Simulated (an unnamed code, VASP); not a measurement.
# SnSe2 in two plane-wave programs, part 2 of 3

One calculation is typed for both programs; each brings its own data sets. How far apart do they land? The cell is taken from a series of runs on this material, whose earlier steps may have relaxed, scaled, displaced or heated it; both programs get it as it stands.

VASP 6.6.1 and the unnamed code.

So far: The structure; the unnamed code: zone-centre phonons, PBE, pair 1.

## 3. VASP: zone-centre phonons, PBE, pair 1

Level of this step: PBE; plane waves and PAW (Sn_d, Se) (VASP).

The same cell, functional, mesh and smearing now go to VASP, with its own data sets.

Lines of VASP's logs that name or quote its potential files are left out.

Contents of INCAR:

```
SYSTEM = SnSe2
PREC = Accurate
ENCUT = 500
EDIFF = 1E-08
NELM = 120
ISMEAR = 0
SIGMA = 0.1
LREAL = .FALSE.
ALGO = Normal
GGA = PE
NBANDS = 19
LORBIT = 11
LWAVE = .FALSE.
LCHARG = .FALSE.
ISIF = 2
LDIPOL = .TRUE.
IDIPOL = 3
DIPOL = 0.5 0.5 0.328
LVHAR = .TRUE.
IBRION = 8
LASPH = .TRUE.
GGA_COMPAT = .FALSE.
NELMDL = -8
KPAR = 2
```

Contents of POSCAR:

```
SnSe2
1.0
    3.9080207378      0.0000000000      0.0000000000
   -1.9540103689      3.2858691626      0.0000000000
    0.0000000000      0.0000000000     30.4600000000
Sn Se
1 2
Direct
    0.3326669444      0.6653338889      0.3282994091
    0.6669998611      0.3339997223      0.3847867347
    0.6669998611      0.3339997223      0.2718120835
```

Contents of KPOINTS:

```
Automatic mesh
0
Gamma
12 12 1
0 0 0
```

PAW data sets: Sn_d and Se (PBE family, release 64).

Started as:

```bash
$ mpirun -np 2 vasp_std
```

Numbers of over 12 decimals in the logs are rounded to 6 here.

Output:

```text
[banner, memory and clock lines left out]
running    2 mpi-ranks, on    1 nodes
 distrk:  each k-point on    1 cores,    2 groups
 distr:  one band on    1 cores,    1 groups

 POSCAR found type information on POSCAR SnSe
 POSCAR found :  2 types and       3 ions
 LDA part: xc-table for (Slater+PW92), standard interpolation
 POSCAR, INCAR and KPOINTS ok, starting setup
 FFT: planning ... GRIDC
 FFT: planning ... GRID_SOFT
 FFT: planning ... GRID
 WAVECAR not read
 entering main loop
       N       E                     dE             d eps       ncg     rms          rms(c)
DAV:   1     0.173152260610E+03    0.17315E+03   -0.10117E+04  1962   0.978E+02
DAV:   2     0.939256543744E+01   -0.16376E+03   -0.16024E+03  2241   0.215E+02
DAV:   3    -0.108376604011E+02   -0.20230E+02   -0.20045E+02  2036   0.855E+01
DAV:   4    -0.114192423427E+02   -0.58158E+00   -0.58065E+00  2137   0.180E+01
DAV:   5    -0.114315567524E+02   -0.12314E-01   -0.12314E-01  2376   0.274E+00
DAV:   6    -0.114317598081E+02   -0.20306E-03   -0.20306E-03  2130   0.288E-01
DAV:   7    -0.114317744409E+02   -0.14633E-04   -0.14633E-04  2511   0.591E-02
DAV:   8    -0.114317745336E+02   -0.92665E-07   -0.93031E-07  2173   0.507E-03    0.440E+00
DAV:   9    -0.110749354468E+02    0.35684E+00   -0.87199E-01  2277   0.844E+00    0.282E+00
DAV:  10    -0.110565481909E+02    0.18387E-01   -0.22743E-01  1858   0.269E+00    0.654E-01
DAV:  11    -0.110544097638E+02    0.21384E-02   -0.21855E-02  2005   0.132E+00    0.299E-01
DAV:  12    -0.110548728496E+02   -0.46309E-03   -0.24214E-03  1717   0.337E-01    0.810E-02
DAV:  13    -0.110548991704E+02   -0.26321E-04   -0.15105E-04  2367   0.950E-02    0.387E-02
DAV:  14    -0.110549634436E+02   -0.64273E-04   -0.71192E-05  1766   0.486E-02    0.104E-02
[...]
DAV:  20    -0.110550039951E+02   -0.40263E-05   -0.15457E-07  1859   0.107E-03    0.503E-04
DAV:  21    -0.110550044553E+02   -0.46024E-06   -0.72730E-09  1850   0.498E-04    0.201E-04
DAV:  22    -0.110550048544E+02   -0.39901E-06   -0.14086E-09  1665   0.253E-04    0.148E-04
DAV:  23    -0.110550051007E+02   -0.24631E-06    0.40821E-10  1633   0.209E-04    0.967E-05
DAV:  24    -0.110550053484E+02   -0.24770E-06   -0.71827E-10  1624   0.133E-04    0.987E-05
DAV:  25    -0.110550054045E+02   -0.56189E-07    0.14849E-09  1649   0.694E-05    0.373E-05
DAV:  26    -0.110550054342E+02   -0.29631E-07    0.17455E-09  1423   0.393E-05    0.220E-05
DAV:  27    -0.110550054438E+02   -0.96284E-08    0.18151E-09  1365   0.232E-05
   1 F= -.11055005E+02 E0= -.11053518E+02  d E =-.297545E-02
 Linear response reoptimize wavefunctions to high precision
DAV:   1    -0.110550054527E+02   -0.88585E-08    0.17768E-09  1518   0.217E-05
DAV:   2    -0.110550054527E+02    0.00000E+00    0.18476E-09  1260   0.726E-06
DAV:   3    -0.110550054526E+02    0.12733E-10    0.18499E-09  1084   0.403E-06
 Linear response DOF=           6
 Linear response progress:
  Degree of freedom:   1/  6
       N       E                     dE             d eps       ncg     rms          rms(c)
RMM:   1    -0.208705746877E+00   -0.20871E+00    0.70178E-01  3307   0.133E+01
RMM:   2    -0.213869699277E+00   -0.51640E-02   -0.14689E-02  4961   0.913E-01    0.712E-02
RMM:   3    -0.213710154242E+00    0.15955E-03   -0.13877E-03  5305   0.248E-01    0.367E-02
RMM:   4    -0.213426475053E+00    0.28368E-03   -0.12948E-04  5500   0.849E-02    0.194E-02
RMM:   5    -0.213260980850E+00    0.16549E-03   -0.21471E-05  5351   0.350E-02    0.480E-03
RMM:   6    -0.213249786352E+00    0.11194E-04   -0.86990E-07  5868   0.138E-02    0.227E-03
RMM:   7    -0.213259188468E+00   -0.94021E-05    0.68231E-07  5808   0.570E-03    0.352E-04
RMM:   8    -0.213258705558E+00    0.48291E-06    0.87675E-07  6060   0.232E-03    0.212E-04
RMM:   9    -0.213260311168E+00   -0.16056E-05    0.53231E-07  5896   0.103E-03    0.245E-05
RMM:  10    -0.213260636084E+00   -0.32492E-06    0.25551E-07  6266   0.459E-04    0.159E-05
RMM:  11    -0.213260730354E+00   -0.94270E-07    0.19209E-07  6212   0.211E-04    0.122E-05
RMM:  12    -0.213260766799E+00   -0.36445E-07    0.11278E-07  6231   0.101E-04    0.426E-06
RMM:  13    -0.213260784504E+00   -0.17705E-07    0.55481E-08  6138   0.518E-05    0.698E-07
RMM:  14    -0.213260783148E+00    0.13562E-08    0.37276E-08  5908   0.266E-05    0.639E-07
 first order change of Fermi-energy  -0.33248E-03
 force on displaced ion       1 direction 1 :  -3.708  -0.002   0.000
 Linear response progress:
  Degree of freedom:   2/  6
       N       E                     dE             d eps       ncg     rms          rms(c)
RMM:   1    -0.208315164473E+00   -0.20832E+00    0.71599E-01  1916   0.133E+01
RMM:   2    -0.213439699416E+00   -0.51245E-02   -0.14688E-02  2891   0.923E-01    0.713E-02
RMM:   3    -0.213312612851E+00    0.12709E-03   -0.13896E-03  3092   0.245E-01    0.365E-02
RMM:   4    -0.213031903140E+00    0.28071E-03   -0.12361E-04  3214   0.811E-02    0.194E-02
RMM:   5    -0.212868672863E+00    0.16323E-03   -0.22950E-05  3178   0.340E-02    0.471E-03
RMM:   6    -0.212857249076E+00    0.11424E-04   -0.28499E-06  3522   0.132E-02    0.224E-03
RMM:   7    -0.212866966348E+00   -0.97173E-05   -0.48942E-07  3353   0.541E-03    0.539E-04
RMM:   8    -0.212865790726E+00    0.11756E-05   -0.46989E-08  3472   0.222E-03    0.239E-04
[...]
RMM:  11    -0.229608592128E+00   -0.18632E-04   -0.27714E-06  3238   0.390E-03    0.551E-04
RMM:  12    -0.229610774010E+00   -0.21819E-05   -0.10522E-06  3371   0.171E-03    0.476E-04
RMM:  13    -0.229613723999E+00   -0.29500E-05   -0.53301E-07  3213   0.166E-03    0.178E-04
RMM:  14    -0.229612912617E+00    0.81138E-06   -0.47461E-08  3349   0.506E-04    0.115E-04
RMM:  15    -0.229611493662E+00    0.14190E-05   -0.34240E-07  3325   0.660E-04    0.685E-05
RMM:  16    -0.229610162224E+00    0.13314E-05    0.19517E-07  3459   0.191E-04    0.330E-05
RMM:  17    -0.229609282027E+00    0.88020E-06    0.10266E-07  3263   0.149E-04    0.229E-05
RMM:  18    -0.229608884445E+00    0.39758E-06    0.19212E-07  3288   0.710E-05    0.654E-06
RMM:  19    -0.229608864072E+00    0.20373E-07    0.10878E-07  3440   0.275E-05    0.365E-06
RMM:  20    -0.229608859216E+00    0.48558E-08   -0.30083E-08  3134   0.183E-05    0.163E-06
 first order change of Fermi-energy   0.37734E+00
 force on displaced ion       1 direction 3 :   0.000  -0.006  -6.985
 Linear response progress:
  Degree of freedom:   4/  6
       N       E                     dE             d eps       ncg     rms          rms(c)
RMM:   1    -0.788207992788E-01   -0.78821E-01    0.61982E-02  6475   0.133E+00
RMM:   2    -0.788381232783E-01   -0.17324E-04   -0.23219E-03  4773   0.259E-01    0.971E-02
RMM:   3    -0.790718355563E-01   -0.23371E-03   -0.19021E-04  5305   0.778E-02    0.502E-02
RMM:   4    -0.794387013343E-01   -0.36687E-03   -0.77914E-05  5356   0.495E-02    0.773E-03
RMM:   5    -0.794596476072E-01   -0.20946E-04   -0.66540E-06  5688   0.167E-02    0.299E-03
RMM:   6    -0.794590702249E-01    0.57738E-06   -0.50322E-07  5817   0.383E-03    0.150E-03
RMM:   7    -0.794661070467E-01   -0.70368E-05   -0.14836E-07  5596   0.154E-03    0.338E-04
RMM:   8    -0.794685975948E-01   -0.24905E-05   -0.26984E-07  5899   0.506E-04    0.102E-04
RMM:   9    -0.794683562247E-01    0.24137E-06    0.12946E-07  5902   0.190E-04    0.216E-05
RMM:  10    -0.794684257167E-01   -0.69492E-07   -0.47639E-08  6416   0.594E-05    0.116E-05
RMM:  11    -0.794685072775E-01   -0.81561E-07   -0.48354E-09  5878   0.213E-05    0.537E-06
RMM:  12    -0.794685414840E-01   -0.34207E-07    0.23895E-08  5622   0.116E-05    0.183E-06
RMM:  13    -0.794685377294E-01    0.37546E-08    0.94255E-09  5483   0.402E-06    0.875E-07
 first order change of Fermi-energy  -0.11542E-03
 force on displaced ion       2 direction 1 :   0.344  -0.001   0.001
 Linear response progress:
  Degree of freedom:   5/  6
       N       E                     dE             d eps       ncg     rms          rms(c)
RMM:   1    -0.784775355885E-01   -0.78478E-01    0.59757E-02  3718   0.133E+00
RMM:   2    -0.783442427991E-01    0.13329E-03   -0.24119E-03  2781   0.269E-01    0.956E-02
RMM:   3    -0.785803517843E-01   -0.23611E-03   -0.18463E-04  3093   0.784E-02    0.498E-02
RMM:   4    -0.789437525619E-01   -0.36340E-03   -0.73964E-05  3162   0.486E-02    0.855E-03
RMM:   5    -0.789606408693E-01   -0.16888E-04   -0.69947E-06  3340   0.163E-02    0.533E-03
RMM:   6    -0.789688855323E-01   -0.82447E-05   -0.11057E-06  3209   0.667E-03    0.139E-03
RMM:   7    -0.789727393612E-01   -0.38538E-05   -0.57892E-08  3408   0.176E-03    0.596E-04
RMM:   8    -0.789787005271E-01   -0.59612E-05    0.55866E-08  3213   0.792E-04    0.125E-04
RMM:   9    -0.789791246096E-01   -0.42408E-06    0.28855E-07  3441   0.261E-04    0.398E-05
RMM:  10    -0.789789562339E-01    0.16838E-06    0.10313E-07  3434   0.979E-05    0.109E-05
RMM:  11    -0.789790564069E-01   -0.10017E-06   -0.14176E-07  3692   0.344E-05    0.693E-06
RMM:  12    -0.789790948997E-01   -0.38493E-07    0.76316E-08  3394   0.206E-05    0.263E-06
RMM:  13    -0.789791093190E-01   -0.14419E-07    0.44502E-08  3558   0.945E-06    0.207E-06
RMM:  14    -0.789791056352E-01    0.36838E-08    0.66059E-09  3153   0.162E-05    0.994E-07
 first order change of Fermi-energy   0.43090E-01
 force on displaced ion       2 direction 2 :  -0.000   0.111  -0.097
 Linear response progress:
  Degree of freedom:   6/  6
       N       E                     dE             d eps       ncg     rms          rms(c)
RMM:   1    -0.130551863637E+00   -0.13055E+00    0.58588E-03  3897   0.166E+00
RMM:   2    -0.109768165189E+00    0.20784E-01   -0.11461E-02  3260   0.533E-01    0.196E-01
RMM:   3    -0.107940753595E+00    0.18274E-02   -0.73396E-03  3079   0.290E-01    0.163E-01
[... 10 lines left out ...]
RMM:  14    -0.106800015797E+00    0.10787E-05   -0.14270E-06  3222   0.348E-04    0.318E-05
RMM:  15    -0.106798990300E+00    0.10255E-05    0.31313E-07  3439   0.147E-04    0.204E-05
RMM:  16    -0.106798166006E+00    0.82429E-06   -0.80536E-08  3141   0.959E-05    0.936E-06
RMM:  17    -0.106797866789E+00    0.29922E-06   -0.85612E-08  3397   0.465E-05    0.474E-06
RMM:  18    -0.106797729112E+00    0.13768E-06    0.22234E-09  3141   0.282E-05    0.234E-06
RMM:  19    -0.106797752424E+00   -0.23312E-07    0.14144E-09  3293   0.149E-05    0.163E-06
RMM:  20    -0.106797811966E+00   -0.59542E-07    0.15694E-08  3261   0.894E-06    0.888E-07
RMM:  21    -0.106797880600E+00   -0.68634E-07   -0.73965E-09  3182   0.642E-06    0.641E-07
RMM:  22    -0.106797926309E+00   -0.45709E-07    0.13179E-09  3039   0.388E-06    0.436E-07
RMM:  23    -0.106797957963E+00   -0.31654E-07    0.15069E-09  2670   0.283E-06    0.145E-07
RMM:  24    -0.106797963359E+00   -0.53959E-08   -0.13923E-10  1796   0.155E-06    0.667E-08
 first order change of Fermi-energy   0.49469E+00
 force on displaced ion       2 direction 3 :   0.000  -0.088 -10.049
 Linear response finished
```

Hardware: 2 MPI ranks of AMD EPYC 7R43 (Zen 3), shared host.

Parts of OUTCAR (step 3):

```text
ion  position               nearest neighbor table
   1  0.333  0.665  0.328-   3 2.79   2 2.79   3 2.82   3 2.82   2 2.82   2 2.82
   2  0.667  0.334  0.385-   1 2.79   1 2.82   1 2.82
   3  0.667  0.334  0.272-   1 2.79   1 2.82   1 2.82

  LATTYP: Found a base centered orthorhombic cell.
 ALAT       =     3.9080207378
 B/A-ratio  =     1.6816027258
 C/A-ratio  =     7.7942268078

 Subroutine GETGRP returns: Found  4 space group operations
 (whereof  2 operations were pure point group operations)

The static configuration has the point symmetry C_1h.
 The point group associated with its full space group is C_2v.

 Found     43 irreducible k-points:

   k-points           NKPTS =     43   k-points in BZ     NKDIM =     43   number of bands    NBANDS=     19

   dimension x,y,z NGX =    30 NGY =   28 NGZ =  224
   dimension x,y,z NGXF=    60 NGYF=   56 NGZF=  448

   ENCUT  =  500.0 eV  36.75 Ry    6.06 a.u.   7.13  6.97 55.54*2*pi/ulx,y,z

   NELECT =      26.0000    total number of electrons

 k-points in reciprocal lattice and weights: Automatic mesh
   0.00000000  0.00000000  0.00000000       0.007
   0.08333333 -0.00000000  0.00000000       0.028
   0.16666667 -0.00000000  0.00000000       0.028
   0.25000000  0.00000000  0.00000000       0.028
   0.33333333 -0.00000000  0.00000000       0.028
   0.41666667  0.00000000  0.00000000       0.028
   0.50000000  0.00000000  0.00000000       0.014
   0.00000000  0.08333333  0.00000000       0.014
   0.08333333  0.08333333  0.00000000       0.028
[...]
0.16666667  0.41666667  0.00000000       0.014
   0.00000000  0.50000000  0.00000000       0.007

 dipolmoment           0.000000      0.000000      0.000001 electrons x Angstroem

 average (electrostatic) potential at core
       1-111.0368       2 -61.4897       3 -61.4897

  Total       -1.5108356     -0.4574794      0.0360170      0.0000000      0.0000000      0.0000000
  in kB       -6.1885764     -1.8738942      0.1475302      0.0000000      0.0000000      0.0000000
  external PRESSURE =      -2.6383134 kB  Pullay stress =       0.0000000 kB

  energy-cutoff  :      500.00
  volume of cell :      391.14
      direct lattice vectors                 reciprocal lattice vectors
     3.908020738  0.000000000  0.000000000     0.255884006  0.152166740  0.000000000
    -1.954010369  3.285869163  0.000000000     0.000000000  0.304333481  0.000000000
     0.000000000  0.000000000 30.460000000     0.000000000  0.000000000  0.032829941

 POSITION                                       TOTAL-FORCE (eV/Angst)
 -----------------------------------------------------------------------------------
     -0.00000      2.18620     10.00000        -0.000000     -0.000595      0.000000
      1.95401      1.09748     11.72060         0.000000      0.000297      0.014050
      1.95401      1.09748      8.27940         0.000000      0.000297     -0.014050
 -----------------------------------------------------------------------------------
    total drift:                                0.000007      0.000649      0.000083

 Eigenvectors and eigenvalues of the dynamical matrix
 ----------------------------------------------------

   1 f  =    6.518803 THz    40.958849 2PiTHz  217.443872 cm-1    26.959592 meV
             X         Y         Z           dx          dy          dz
     -0.000000  2.186200 10.000000    -0.000000   -0.000000   -0.605179
      1.954010  1.097479 11.720604     0.000000    0.004843    0.562899
      1.954010  1.097479  8.279396     0.000000   -0.004843    0.562899

   2 f  =    5.998463 THz    37.689457 2PiTHz  200.087199 cm-1    24.807640 meV
             X         Y         Z           dx          dy          dz
     -0.000000  2.186200 10.000000    -0.000000   -0.022039   -0.000000
      1.954010  1.097479 11.720604     0.000000    0.013191    0.706812
      1.954010  1.097479  8.279396     0.000000    0.013191   -0.706812

   3 f  =    3.839757 THz    24.125903 2PiTHz  128.080495 cm-1    15.879950 meV
             X         Y         Z           dx          dy          dz
     -0.000000  2.186200 10.000000    -0.000000   -0.756120   -0.000000
      1.954010  1.097479 11.720604     0.000000    0.462303   -0.020416
      1.954010  1.097479  8.279396     0.000000    0.462303    0.020416

   4 f  =    3.647067 THz    22.915196 2PiTHz  121.653053 cm-1    15.083049 meV
             X         Y         Z           dx          dy          dz
     -0.000000  2.186200 10.000000    -0.757607    0.000000    0.000000
      1.954010  1.097479 11.720604     0.461537   -0.000000    0.000000
      1.954010  1.097479  8.279396     0.461537   -0.000000    0.000000

   5 f/i=    0.005529 THz     0.034743 2PiTHz    0.184443 cm-1     0.022868 meV
             X         Y         Z           dx          dy          dz
     -0.000000  2.186200 10.000000    -0.000000    0.654061   -0.000000
      1.954010  1.097479 11.720604    -0.000000    0.534885    0.000214
      1.954010  1.097479  8.279396    -0.000000    0.534885   -0.000214

   6 f/i=    0.011415 THz     0.071724 2PiTHz    0.380769 cm-1     0.047209 meV
             X         Y         Z           dx          dy          dz
     -0.000000  2.186200 10.000000     0.652711    0.000000    0.000000
      1.954010  1.097479 11.720604     0.535709    0.000000    0.000000
      1.954010  1.097479  8.279396     0.535709    0.000000   -0.000000

   7 f/i=    1.364111 THz     8.570963 2PiTHz   45.501850 cm-1     5.641508 meV
             X         Y         Z           dx          dy          dz
     -0.000000  2.186200 10.000000    -0.000000   -0.000000    0.795618
      1.954010  1.097479 11.720604    -0.000000   -0.020644    0.427866
      1.954010  1.097479  8.279396    -0.000000    0.020644    0.427866

   8 f/i=    2.647395 THz    16.634071 2PiTHz   88.307581 cm-1    10.948740 meV
             X         Y         Z           dx          dy          dz
     -0.000000  2.186200 10.000000    -0.000000   -0.000000   -0.027385
      1.954010  1.097479 11.720604     0.000000   -0.706789   -0.008640
      1.954010  1.097479  8.279396    -0.000000    0.706789   -0.008640

   9 f/i=    2.791822 THz    17.541536 2PiTHz   93.125161 cm-1    11.546043 meV
             X         Y         Z           dx          dy          dz
     -0.000000  2.186200 10.000000    -0.000000    0.000000   -0.000000
      1.954010  1.097479 11.720604    -0.707107    0.000000   -0.000000
      1.954010  1.097479  8.279396     0.707107    0.000000   -0.000000

 ELASTIC MODULI CONTR FROM IONIC RELAXATION (kBar)
 Direction    XX          YY          ZZ          XY          YZ          ZX
 --------------------------------------------------------------------------------
 XX         -18.8759    -21.7131    -86.0849     -0.0000     -0.0000     -0.0000
 YY         -21.7131    -28.5086   -102.6641     -0.0000     -0.0000     -0.0000
 ZZ         -86.0849   -102.6641   -396.3484     -0.0000     -0.0000     -0.0000
 XY          -0.0000     -0.0000     -0.0000     -0.0040      0.0000      0.0000
 YZ          -0.0000     -0.0000     -0.0000      0.0000     -0.0202     -0.0000
 ZX          -0.0000     -0.0000     -0.0000     -0.0000     -0.0000      0.0000
 --------------------------------------------------------------------------------

 vacuum level on the upper side and lower side of the slab         2.038         2.038
```

Energies printed during the response cycles are not total energies of the cell.

## 4. Differences

Known differences besides the potentials themselves: the unnamed code cuts the interaction across the vacuum, VASP repeats the sheet with a dipole correction (LDIPOL); the data sets hold 46 valence electrons in the unnamed code (on its PAW soft_1 files) and 26 in VASP; the cutoff is 420 eV in the unnamed code and 500 eV in VASP. Total energies have different zeros and are not compared.

Both answers:

| quantity | unnamed code | VASP | difference |
| --- | --- | --- | --- |
| frequency 3 of the sorted lists (cm⁻¹) | 0.0 | -45.5 | +45.5 |

That frequency is where the two lists differ most. Here are all the zone-centre modes by rising frequency (cm⁻¹; imaginary ones negative). Three are rigid translations and should lie at zero:

| program | modes |
| --- | --- |
| unnamed code | -92.8, -88.0, 0.0, 0.0, 0.0, 121.0, 127.7, 199.6, 221.8 |
| VASP | -93.1, -88.3, -45.5, -0.4, -0.2, 121.7, 128.1, 200.1, 217.4 |

Not compared: the zone-centre modes one by one (VASP has an acoustic mode far from zero). Where the cell holds vacuum, a pressure given here is an average over it and none of the material.

## Correction: the dipole correction in a response run

The input of VASP's phonon run in step 3 combines linear response (IBRION = 8) with the dipole correction (LDIPOL). VASP doesn't warn of that, but in this version the combination can spoil the modes that move atoms along the normal. The modes show it: a free slab can be moved in any direction at no cost, so three of them must be zero, yet only two lie within 10 cm⁻¹ of zero.

The rerun leaves the dipole correction out. Changes to INCAR:

```diff
-LDIPOL = .TRUE.
-IDIPOL = 3
-DIPOL = 0.5 0.5 0.328
-LVHAR = .TRUE.
-KPAR = 2
+KPAR = 16
```

KPAR shares the k points among the ranks. The runs of the test:

| run | LDIPOL |
| --- | --- |
| first run | on |
| rerun | off |
| finite displacements | on |

The modes in cm⁻¹, with imaginary ones negative and each column sorted, so that a row need not be the same vibration throughout:

| no. | first run | rerun | finite displacements | unnamed code, unchanged |
| --- | --- | --- | --- | --- |
| 1 | -93.1 | -93.1 | -93.2 | -92.8 |
| 2 | -88.3 | -88.3 | -88.3 | -88.0 |
| 3 | -45.5 | -0.4 | -0.3 | 0.0 |
| 4 | -0.4 | -0.2 | -0.1 | 0.0 |
| 5 | -0.2 | -0.1 | -0.1 | 0.0 |
| 6 | 121.7 | 121.7 | 121.5 | 121.0 |
| 7 | 128.1 | 128.1 | 128.1 | 127.7 |
| 8 | 200.1 | 199.9 | 199.9 | 199.6 |
| 9 | 217.4 | 222.3 | 222.6 | 221.8 |

Finite displacements (IBRION = 6) are an independent check, and do work with the dipole correction. Row by row, the rerun and that check differ by at most 0.3 cm⁻¹. The first run was on 2 MPI ranks of AMD EPYC 7R43 (Zen 3), shared host. The new runs used another build of VASP 6.6.1, on 16 MPI ranks of AMD EPYC (Zen 3) in a virtual machine, shared host.

Row by row, the first run and the rerun differ most at no. 3 (-45.5 against -0.4 cm⁻¹). Row by row, the rerun and the unnamed code differ by at most 0.7 cm⁻¹. These values supersede the first ones. Other numbers and conclusions above still rest on the first settings, and may be off too.

[end of part 2 of 3]

[Lines on the potential files, build, host, timing and source positions are cut from VASP's logs without a mark.]

[Logs are printed without paths, hosts, clocks, repeated set-up lines and the standing remarks that a program may print on its own settings, such as how far it seeks lower states.]

[Hosts, paths, dates, database ids (printed as entryN), source tags and the programs' standing remarks are cut or masked in the printed files.]

[VASP runs that did not converge can be left out without a line of their own.]
